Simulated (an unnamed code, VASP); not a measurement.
# GaAs: VASP beside the unnamed code

One calculation is typed for both programs; each brings its own data sets. How far apart do they land? The cell is taken from a series of runs on this material, whose earlier steps may have relaxed, scaled, displaced or heated it; both programs get it as it stands.

Method: plane waves, with VASP 6.6.1 beside it; zone-centre phonons at LDA, in the unnamed code.

### 1. The starting structure

Symmetry: F-43m, No. 216, cubic system. Conventional cell: a = 5.603 Å, b = 5.603 Å, c = 5.603 Å, α = 90.00°, β = 90.00°, γ = 90.00°. Nearest to Ga lie 4 As at 2.43 Å. Nearest to As lie 4 Ga at 2.43 Å. Farther neighbours are not listed.

As a file:

```xyz
2
Lattice="0.0000 2.8016 2.8016 2.8016 0.0000 2.8016 2.8016 2.8016 0.0000" Properties=species:S:1:pos:R:3 pbc="T T T"
Ga    0.0000    0.0000    0.0000
As    1.4008    1.4008    1.4008
```

### 2. VASP: zone-centre phonons, LDA

Second derivatives magnify differences that forces hide, and they need a tight electronic threshold.

Lines of VASP's logs that name or quote its potential files are left out.

INCAR

```
SYSTEM = GaAs
PREC = Accurate
ENCUT = 500
EDIFF = 1E-08
NELM = 120
ISMEAR = 0
SIGMA = 0.01
LREAL = .FALSE.
ALGO = Normal
GGA = PW92
NBANDS = 15
LORBIT = 11
LWAVE = .FALSE.
LCHARG = .FALSE.
ISIF = 2
IBRION = 8
LEPSILON = .TRUE.
LASPH = .TRUE.
GGA_COMPAT = .FALSE.
EFERMI = MIDGAP
```

POSCAR

```
GaAs
1.0
    0.0000000000      2.8015628244      2.8015628244
    2.8015628244      0.0000000000      2.8015628244
    2.8015628244      2.8015628244      0.0000000000
Ga As
1 1
Direct
    0.0000000000      0.0000000000      0.0000000000
    0.2500000000      0.2500000000      0.2500000000
```

KPOINTS

```
Automatic mesh
0
Gamma
12 12 12
0 0 0
```

Potentials, in the order of the species: Ga_d and As (LDA family, release 64).

Started as:

```
mpirun -np 1 vasp_std
```

Numbers of over 12 decimals in the logs are rounded to 6 here.

The program printed:

```text
[banner, memory and clock lines left out]
running    1 mpi-ranks, on    1 nodes
 distrk:  each k-point on    1 cores,    1 groups
 distr:  one band on    1 cores,    1 groups

 POSCAR found type information on POSCAR GaAs
 POSCAR found :  2 types and       2 ions
|                                                                             |
|               ----> ADVICE to this user running VASP <----                  |
|                                                                             |
|     You enforced a specific xc type in the INCAR file but a different       |
|     [... a line on the potential file left out ...]
|     I HOPE YOU KNOW WHAT YOU ARE DOING!                                     |
|                                                                             |

 LDA part: xc-table for (Slater(with rela. corr.)+PW92), standard interpolation
 POSCAR, INCAR and KPOINTS ok, starting setup
 FFT: planning ... GRIDC
 FFT: planning ... GRID_SOFT
 FFT: planning ... GRID
 WAVECAR not read
 entering main loop
       N       E                     dE             d eps       ncg     rms          rms(c)
DAV:   1     0.788843722340E+02    0.78884E+02   -0.89090E+03  2215   0.161E+03
DAV:   2    -0.351224269250E+01   -0.82397E+02   -0.79041E+02  2405   0.306E+02
DAV:   3    -0.977074730504E+01   -0.62585E+01   -0.62329E+01  2685   0.678E+01
DAV:   4    -0.987054848445E+01   -0.99801E-01   -0.99772E-01  2491   0.952E+00
DAV:   5    -0.987206307241E+01   -0.15146E-02   -0.15146E-02  2804   0.106E+00    0.307E+00
DAV:   6    -0.968264805846E+01    0.18942E+00   -0.23006E-01  3310   0.882E+00    0.180E+00
DAV:   7    -0.963982400890E+01    0.42824E-01   -0.67741E-02  3081   0.202E+00    0.525E-01
DAV:   8    -0.963664798285E+01    0.31760E-02   -0.91083E-03  2678   0.111E+00    0.110E-01
DAV:   9    -0.963661680388E+01    0.31179E-04   -0.71721E-04  2721   0.339E-01    0.415E-02
DAV:  10    -0.963662146981E+01   -0.46659E-05   -0.41086E-05  3316   0.708E-02    0.217E-02
DAV:  11    -0.963662623675E+01   -0.47669E-05   -0.66632E-06  2545   0.405E-02    0.245E-03
DAV:  12    -0.963662612142E+01    0.11534E-06   -0.47596E-07  3112   0.101E-02    0.194E-03
DAV:  13    -0.963662612208E+01   -0.66120E-09   -0.68744E-08  2693   0.211E-03
   1 F= -.96366261E+01 E0= -.96366261E+01  d E =0.000000E+00
 Linear response reoptimize wavefunctions to high precision
DAV:   1    -0.963662612224E+01   -0.16189E-09   -0.12051E-09  2092   0.295E-04
DAV:   2    -0.963662612225E+01   -0.13188E-10   -0.10206E-10  1577   0.105E-04
 Linear response G [H, r] |phi>, progress :
  Direction:   1
       N       E                     dE             d eps       ncg     rms
RMM:   1    -0.423336998914E+02   -0.42334E+02    0.22925E+02  2534   0.231E+02
RMM:   2    -0.534271800700E+02   -0.11093E+02   -0.37817E+01  4428   0.353E+01
RMM:   3    -0.541979117017E+02   -0.77073E+00   -0.24596E+00  4309   0.834E+00
RMM:   4    -0.542217942857E+02   -0.23883E-01   -0.14542E-01  4616   0.254E+00
RMM:   5    -0.542243868223E+02   -0.25925E-02    0.68050E-03  4640   0.625E-01
RMM:   6    -0.542260828110E+02   -0.16960E-02    0.48290E-03  4766   0.197E-01
RMM:   7    -0.542264837877E+02   -0.40098E-03    0.20234E-03  4803   0.663E-02
RMM:   8    -0.542266491299E+02   -0.16534E-03    0.54078E-04  4865   0.262E-02
RMM:   9    -0.542266990989E+02   -0.49969E-04    0.64971E-05  4803   0.119E-02
RMM:  10    -0.542267154454E+02   -0.16347E-04   -0.93965E-05  4641   0.641E-03
RMM:  11    -0.542267105858E+02    0.48596E-05   -0.44399E-05  4130   0.425E-03
RMM:  12    -0.542267124391E+02   -0.18533E-05   -0.62877E-05  3549   0.330E-03
RMM:  13    -0.542267085446E+02    0.38945E-05   -0.23792E-05  2973   0.298E-03
RMM:  14    -0.542267073145E+02    0.12302E-05   -0.11564E-05  2672   0.275E-03
RMM:  15    -0.542267099430E+02   -0.26286E-05   -0.37778E-05  2489   0.273E-03
RMM:  16    -0.542267068365E+02    0.31066E-05   -0.67521E-06  2413   0.262E-03
RMM:  17    -0.542267071928E+02   -0.35634E-06   -0.10220E-05  2359   0.267E-03
 Linear response G [H, r] |phi>, progress :
  Direction:   2
       N       E                     dE             d eps       ncg     rms
RMM:   1    -0.416063488686E+02   -0.41606E+02    0.20216E+02  2567   0.231E+02
RMM:   2    -0.555907585750E+02   -0.13984E+02   -0.30306E+01  4402   0.342E+01
RMM:   3    -0.569908097989E+02   -0.14001E+01   -0.23666E+00  4317   0.821E+00
RMM:   4    -0.570187877669E+02   -0.27978E-01   -0.11226E-01  4588   0.245E+00
RMM:   5    -0.570236703795E+02   -0.48826E-02    0.75839E-03  4581   0.603E-01
RMM:   6    -0.570253771026E+02   -0.17067E-02    0.52386E-03  4683   0.182E-01
RMM:   7    -0.570257898563E+02   -0.41275E-03    0.21242E-03  4747   0.612E-02
RMM:   8    -0.570259565161E+02   -0.16666E-03    0.62067E-04  4792   0.233E-02
RMM:   9    -0.570260096586E+02   -0.53143E-04    0.10708E-04  4759   0.102E-02
[...]
N       E                     dE             d eps       ncg     rms          rms(c)
RMM:   1    -0.251672443041E+00   -0.25167E+00    0.80334E+00  2332   0.925E+00
RMM:   2    -0.258805135083E+01   -0.23364E+01   -0.28437E-02  4195   0.200E+00
RMM:   3    -0.260234681350E+01   -0.14295E-01   -0.34036E-02  4564   0.589E-01
RMM:   4    -0.260272362268E+01   -0.37681E-03   -0.81649E-04  4601   0.118E-01
[...]
RMM:  12    -0.212043667771E+01   -0.27576E-06   -0.29884E-08 12991   0.179E-04    0.102E-05
RMM:  13    -0.212043642937E+01    0.24834E-06   -0.12592E-07  7323   0.854E-05    0.272E-06
 change of polarisation eV/A/(eV/A) component  1 :     4.055     1.021     0.495
 dielectric tensor                  component  1 :    17.686     4.203     2.038
 Linear response to external field, progress :
  Direction:   2
       N       E                     dE             d eps       ncg     rms          rms(c)
RMM:   1    -0.226535781434E+00   -0.22654E+00    0.59124E+00  9058   0.824E+00
RMM:   2    -0.210480420961E+01   -0.18783E+01   -0.30829E-02 16254   0.183E+00    0.167E+00
RMM:   3    -0.206889549511E+01    0.35909E-01   -0.34105E-02 16655   0.107E+00    0.987E-01
RMM:   4    -0.211350234703E+01   -0.44607E-01   -0.35012E-02 16664   0.118E+00    0.109E-01
RMM:   5    -0.211548914123E+01   -0.19868E-02   -0.28206E-03 16487   0.333E-01    0.339E-02
RMM:   6    -0.212025453380E+01   -0.47654E-02   -0.15964E-04 17286   0.104E-01    0.188E-02
RMM:   7    -0.212016277623E+01    0.91758E-04    0.87244E-06 16631   0.361E-02    0.240E-03
RMM:   8    -0.212050168334E+01   -0.33891E-03    0.83009E-06 17326   0.111E-02    0.837E-04
RMM:   9    -0.212046075755E+01    0.40926E-04    0.18444E-06 17795   0.375E-03    0.402E-04
RMM:  10    -0.212044524989E+01    0.15508E-04    0.11009E-06 17534   0.120E-03    0.148E-04
RMM:  11    -0.212043495801E+01    0.10292E-04   -0.12689E-07 17542   0.489E-04    0.104E-05
RMM:  12    -0.212043524031E+01   -0.28229E-06   -0.12609E-08 12947   0.179E-04    0.103E-05
RMM:  13    -0.212043499374E+01    0.24656E-06   -0.19607E-07  7290   0.853E-05    0.270E-06
 change of polarisation eV/A/(eV/A) component  2 :     0.930     4.055     0.497
 dielectric tensor                  component  2 :     3.828    17.686     2.046
 Linear response to external field, progress :
  Direction:   3
       N       E                     dE             d eps       ncg     rms          rms(c)
RMM:   1    -0.223818954611E+00   -0.22382E+00    0.59396E+00  9056   0.823E+00
RMM:   2    -0.210440828000E+01   -0.18806E+01   -0.27965E-02 16251   0.183E+00    0.167E+00
RMM:   3    -0.206889147791E+01    0.35517E-01   -0.34176E-02 16655   0.107E+00    0.987E-01
RMM:   4    -0.211349778811E+01   -0.44606E-01   -0.35055E-02 16656   0.118E+00    0.109E-01
RMM:   5    -0.211549417579E+01   -0.19964E-02   -0.28206E-03 16493   0.333E-01    0.339E-02
RMM:   6    -0.212025466515E+01   -0.47605E-02   -0.16732E-04 17283   0.104E-01    0.188E-02
RMM:   7    -0.212016392374E+01    0.90741E-04    0.42185E-06 16628   0.361E-02    0.239E-03
RMM:   8    -0.212050140659E+01   -0.33748E-03    0.81616E-06 17319   0.111E-02    0.835E-04
RMM:   9    -0.212046060582E+01    0.40801E-04    0.20816E-06 17796   0.375E-03    0.401E-04
RMM:  10    -0.212044521784E+01    0.15388E-04    0.11652E-06 17539   0.120E-03    0.148E-04
RMM:  11    -0.212043487592E+01    0.10342E-04   -0.66076E-08 17534   0.490E-04    0.105E-05
RMM:  12    -0.212043517587E+01   -0.29995E-06   -0.54740E-08 12983   0.179E-04    0.103E-05
RMM:  13    -0.212043492536E+01    0.25051E-06   -0.20116E-07  7305   0.854E-05    0.273E-06
 change of polarisation eV/A/(eV/A) component  3 :     0.775     0.742     4.055
 dielectric tensor                  component  3 :     3.190     3.052    17.686
 Linear response DOF=           2
 Linear response progress:
  Degree of freedom:   1/  2
       N       E                     dE             d eps       ncg     rms          rms(c)
RMM:   1    -0.167240631780E+00   -0.16724E+00    0.10923E-01 10626   0.856E+00
RMM:   2    -0.165510260842E+00    0.17304E-02   -0.25420E-02 16075   0.136E+00    0.442E-02
RMM:   3    -0.165757763388E+00   -0.24750E-03   -0.34781E-03 16778   0.403E-01    0.280E-02
RMM:   4    -0.165629119997E+00    0.12864E-03   -0.16199E-03 17743   0.173E-01    0.935E-03
RMM:   5    -0.165607949983E+00    0.21170E-04    0.38028E-08 17383   0.406E-02    0.354E-03
RMM:   6    -0.165609805005E+00   -0.18550E-05    0.23111E-05 17361   0.147E-02    0.472E-04
RMM:   7    -0.165608540457E+00    0.12645E-05    0.98952E-06 17192   0.601E-03    0.265E-04
RMM:   8    -0.165609977666E+00   -0.14372E-05    0.43481E-06 17372   0.254E-03    0.780E-05
RMM:   9    -0.165610690239E+00   -0.71257E-06    0.31912E-06 17237   0.109E-03    0.243E-05
RMM:  10    -0.165610936639E+00   -0.24640E-06    0.14522E-06 17653   0.493E-04    0.117E-05
RMM:  11    -0.165610947526E+00   -0.10887E-07    0.85997E-07 17187   0.225E-04    0.385E-06
RMM:  12    -0.165610987549E+00   -0.40023E-07    0.43734E-07 17274   0.110E-04    0.313E-06
RMM:  13    -0.165611020055E+00   -0.32506E-07    0.32874E-07 17352   0.560E-05    0.117E-06
RMM:  14    -0.165611050009E+00   -0.29954E-07    0.15749E-07 17610   0.307E-05    0.262E-07
RMM:  15    -0.165611055181E+00   -0.51723E-08    0.89225E-08 14101   0.186E-05    0.950E-08
 first order change of Fermi-energy  -0.10497E+01
 force on displaced ion       1 direction 1 :  -9.758  -0.000  -0.000
 Born effective charge ion    1 direction 1 :   2.047   0.000   0.000
 Linear response progress:
  Degree of freedom:   2/  2
       N       E                     dE             d eps       ncg     rms          rms(c)
RMM:   1    -0.452128613104E-01   -0.45213E-01    0.61083E-02 18823   0.155E+00
RMM:   2    -0.444546588943E-01    0.75820E-03   -0.43135E-03 15030   0.411E-01    0.828E-02
RMM:   3    -0.444160796063E-01    0.38579E-04   -0.38165E-04 16804   0.131E-01    0.455E-02
RMM:   4    -0.445758380234E-01   -0.15976E-03   -0.34325E-05 16658   0.573E-02    0.411E-03
RMM:   5    -0.445808717652E-01   -0.50337E-05   -0.19737E-06 17365   0.172E-02    0.235E-03
RMM:   6    -0.445691118326E-01    0.11760E-04   -0.10807E-06 16656   0.527E-03    0.668E-04
RMM:   7    -0.445690440772E-01    0.67755E-07   -0.27319E-07 17244   0.188E-03    0.324E-04
RMM:   8    -0.445676789355E-01    0.13651E-05   -0.88586E-08 16838   0.731E-04    0.399E-05
RMM:   9    -0.445675938223E-01    0.85113E-07   -0.60778E-10 17619   0.249E-04    0.148E-05
RMM:  10    -0.445675202055E-01    0.73617E-07    0.97789E-10 16790   0.949E-05    0.455E-06
RMM:  11    -0.445675177412E-01    0.24643E-08   -0.16201E-09 16869   0.379E-05    0.144E-06
 first order change of Fermi-energy   0.10500E+01
 force on displaced ion       2 direction 1 :  -9.712   0.000   0.000
 Born effective charge ion    2 direction 1 :  -2.111   0.000   0.000
 Born effective charges drift removed
 Linear response finished
```

Parts of OUTCAR (step 2):

```text
ion  position               nearest neighbor table
   1  0.000  0.000  0.000-   2 2.43   2 2.43   2 2.43   2 2.43
   2  0.250  0.250  0.250-   1 2.43   1 2.43   1 2.43   1 2.43

  LATTYP: Found a face centered cubic cell.
 ALAT       =     5.6031256488

 Subroutine GETGRP returns: Found 24 space group operations
 (whereof 24 operations were pure point group operations)

The static configuration has the point symmetry T_d .

 Found     72 irreducible k-points:

   k-points           NKPTS =     72   k-points in BZ     NKDIM =     72   number of bands    NBANDS=     15

   dimension x,y,z NGX =    30 NGY =   30 NGZ =   30
   dimension x,y,z NGXF=    60 NGYF=   60 NGZF=   60

   ENCUT  =  500.0 eV  36.75 Ry    6.06 a.u.   7.22  7.22  7.22*2*pi/ulx,y,z

   NELECT =      18.0000    total number of electrons

 k-points in reciprocal lattice and weights: Automatic mesh
   0.00000000  0.00000000  0.00000000       0.001
   0.08333333  0.00000000  0.00000000       0.005
   0.16666667  0.00000000  0.00000000       0.005
   0.25000000  0.00000000  0.00000000       0.005
   0.33333333  0.00000000  0.00000000       0.005
   0.41666667  0.00000000  0.00000000       0.005
   0.50000000  0.00000000  0.00000000       0.002
   0.08333333  0.08333333  0.00000000       0.003
   0.16666667  0.08333333  0.00000000       0.014
[...]
-0.33333333  0.50000000  0.16666667       0.007
  -0.25000000  0.50000000  0.25000000       0.003

 average (electrostatic) potential at core
       1 -67.3084       2 -53.5591

  Total        0.0756403      0.0756403      0.0756403      0.0000000      0.0000000      0.0000000
  in kB        2.7557042      2.7557042      2.7557042      0.0000000      0.0000000      0.0000000
  external PRESSURE =       2.7557042 kB  Pullay stress =       0.0000000 kB

  energy-cutoff  :      500.00
  volume of cell :       43.98
      direct lattice vectors                 reciprocal lattice vectors
     0.000000000  2.801562824  2.801562824    -0.178471814  0.178471814  0.178471814
     2.801562824  0.000000000  2.801562824     0.178471814 -0.178471814  0.178471814
     2.801562824  2.801562824  0.000000000     0.178471814  0.178471814 -0.178471814

 POSITION                                       TOTAL-FORCE (eV/Angst)
 -----------------------------------------------------------------------------------
      0.00000      0.00000      0.00000        -0.000000      0.000000      0.000000
      1.40078      1.40078      1.40078         0.000000     -0.000000     -0.000000
 -----------------------------------------------------------------------------------
    total drift:                               -0.000001     -0.000001     -0.000000

 MACROSCOPIC STATIC DIELECTRIC TENSOR (including local field effects in DFT)
 ------------------------------------------------------
          17.685710    -0.000000    -0.000000
           0.000000    17.685710    -0.000000
           0.000000     0.000000    17.685710
 ------------------------------------------------------

 PIEZOELECTRIC TENSOR (including local field effects)  for field in x, y, z        (C/m^2)
          XX          YY          ZZ          XY          YZ          ZX
  --------------------------------------------------------------------------------
  x     0.00000    -0.00000     0.00000     0.00000    -0.82393     0.00000
  y    -0.00000    -0.00000     0.00000     0.00000     0.00000    -0.82393
  z    -0.00000     0.00000     0.00000    -0.82393     0.00000     0.00000

 BORN EFFECTIVE CHARGES (including local field effects) (in |e|, cummulative output)
 ---------------------------------------------------------------------------------
 ion    1
    1     2.07445     0.00000     0.00000
    2     0.00000     2.07445     0.00000
    3     0.00000     0.00000     2.07445
 ion    2
    1    -2.07445    -0.00000     0.00000
    2     0.00000    -2.07445    -0.00000
    3     0.00000     0.00000    -2.07445

 Eigenvectors and eigenvalues of the dynamical matrix
 ----------------------------------------------------

   1 f  =    8.116948 THz    51.000287 2PiTHz  270.752232 cm-1    33.568983 meV
             X         Y         Z           dx          dy          dz
      0.000000  0.000000  0.000000     0.000000    0.720523    0.000000
      1.400781  1.400781  1.400781     0.000000   -0.693431    0.000000

   2 f  =    8.116948 THz    51.000287 2PiTHz  270.752232 cm-1    33.568983 meV
             X         Y         Z           dx          dy          dz
      0.000000  0.000000  0.000000     0.720523    0.000000    0.000000
      1.400781  1.400781  1.400781    -0.693431    0.000000    0.000000

   3 f  =    8.116948 THz    51.000287 2PiTHz  270.752232 cm-1    33.568983 meV
             X         Y         Z           dx          dy          dz
      0.000000  0.000000  0.000000     0.000000    0.000000    0.720523
      1.400781  1.400781  1.400781     0.000000    0.000000   -0.693431

   4 f/i=    0.009601 THz     0.060324 2PiTHz    0.320252 cm-1     0.039706 meV
             X         Y         Z           dx          dy          dz
      0.000000  0.000000  0.000000    -0.693431    0.000000    0.000000
      1.400781  1.400781  1.400781    -0.720523    0.000000    0.000000

   5 f/i=    0.009601 THz     0.060324 2PiTHz    0.320252 cm-1     0.039706 meV
             X         Y         Z           dx          dy          dz
      0.000000  0.000000  0.000000     0.000000   -0.693431    0.000000
      1.400781  1.400781  1.400781     0.000000   -0.720523    0.000000

   6 f/i=    0.009601 THz     0.060324 2PiTHz    0.320252 cm-1     0.039706 meV
             X         Y         Z           dx          dy          dz
      0.000000  0.000000  0.000000     0.000000    0.000000   -0.693431
      1.400781  1.400781  1.400781     0.000000    0.000000   -0.720523

 MACROSCOPIC STATIC DIELECTRIC TENSOR IONIC CONTRIBUTION
 ------------------------------------------------------
           1.818913     0.000000     0.000000
           0.000000     1.818913     0.000000
           0.000000     0.000000     1.818913
 ------------------------------------------------------

 ELASTIC MODULI CONTR FROM IONIC RELAXATION (kBar)
 Direction    XX          YY          ZZ          XY          YZ          ZX
 --------------------------------------------------------------------------------
 XX          -0.0000     -0.0000      0.0000     -0.0000      0.0000     -0.0000
 YY          -0.0000     -0.0000     -0.0000     -0.0000     -0.0000     -0.0000
 ZZ           0.0000     -0.0000     -0.0000      0.0000     -0.0000     -0.0000
 XY          -0.0000     -0.0000      0.0000   -205.2338      0.0000      0.0000
 YZ           0.0000     -0.0000     -0.0000      0.0000   -205.2338      0.0000
 ZX          -0.0000     -0.0000     -0.0000      0.0000      0.0000   -205.2338
 --------------------------------------------------------------------------------

 PIEZOELECTRIC TENSOR IONIC CONTR  for field in x, y, z        (C/m^2)
          XX          YY          ZZ          XY          YZ          ZX
  --------------------------------------------------------------------------------
  x    -0.00000     0.00000     0.00000     0.00000     0.57491     0.00000
  y     0.00000     0.00000     0.00000     0.00000     0.00000     0.57491
  z     0.00000     0.00000    -0.00000     0.57491     0.00000     0.00000
```

With a direct gap this small, the dielectric response converges slowly with the mesh, so tensor and charges are uncertain; a mesh that holds the point of the least gap tends to give too large a tensor.

### Correction: too coarse a k mesh for the dielectric tensor

The dielectric tensor of VASP's phonon run in step 2 comes from a 12×12×12 mesh. It converges far more slowly with the k mesh than the energy does, because the transitions with the least energy weigh most and often lie in a small part of the zone. VASP doesn't warn of that, so only denser meshes can show it.

The rerun has a denser mesh (without the modes, to save time). Changes to INCAR:

```diff
-IBRION = 8
```

KPOINTS:

```
Automatic mesh
0
Gamma
48 48 48
0 0 0
```

VASP rounds the bands to 16 for these ranks. The runs of the test:

| run | k mesh | ε∞ xx | Born charge xx of the first Ga (e) | Born charge xx of the first As (e) |
| --- | --- | --- | --- | --- |
| first run | 12×12×12 | 17.686 | 2.074 | -2.074 |
| the same again | 12×12×12 | 17.686 | 2.074 | -2.074 |
| test | 18×18×18 | 14.659 | 2.047 | -2.047 |
| test | 24×24×24 | 14.038 | 2.043 | -2.043 |
| test | 36×36×36 | 13.791 | 2.043 | -2.043 |
| rerun | 48×48×48 | 13.754 | 2.043 | -2.043 |

The last step of the series changes these results by at most 0.037 in ε∞ and 0.001 e, which is about how well the rerun is converged in this setting. The first run was on 1 MPI rank of Intel Xeon 6975P-C (Granite Rapids), shared host. The new runs used another build of VASP 6.6.1, and the rerun was on 8 MPI ranks of AMD EPYC (Zen 4) in a virtual machine, shared host.

ε∞ xx goes from 17.686 to 13.754 (-22.2 %). The new values replace the first ones. Whatever else rests on the first run is still printed as it gave it, and may be off too.

(Continued in part 2 of 2.)

[Lines on the potential files, build, host, timing and source positions are cut from VASP's logs without a mark.]

[Logs are printed without paths, hosts, clocks, repeated set-up lines and the standing remarks that a program may print on its own settings, such as how far it seeks lower states.]

[Hosts, paths, dates, database ids (printed as entryN), source tags and the programs' standing remarks are cut or masked in the printed files.]
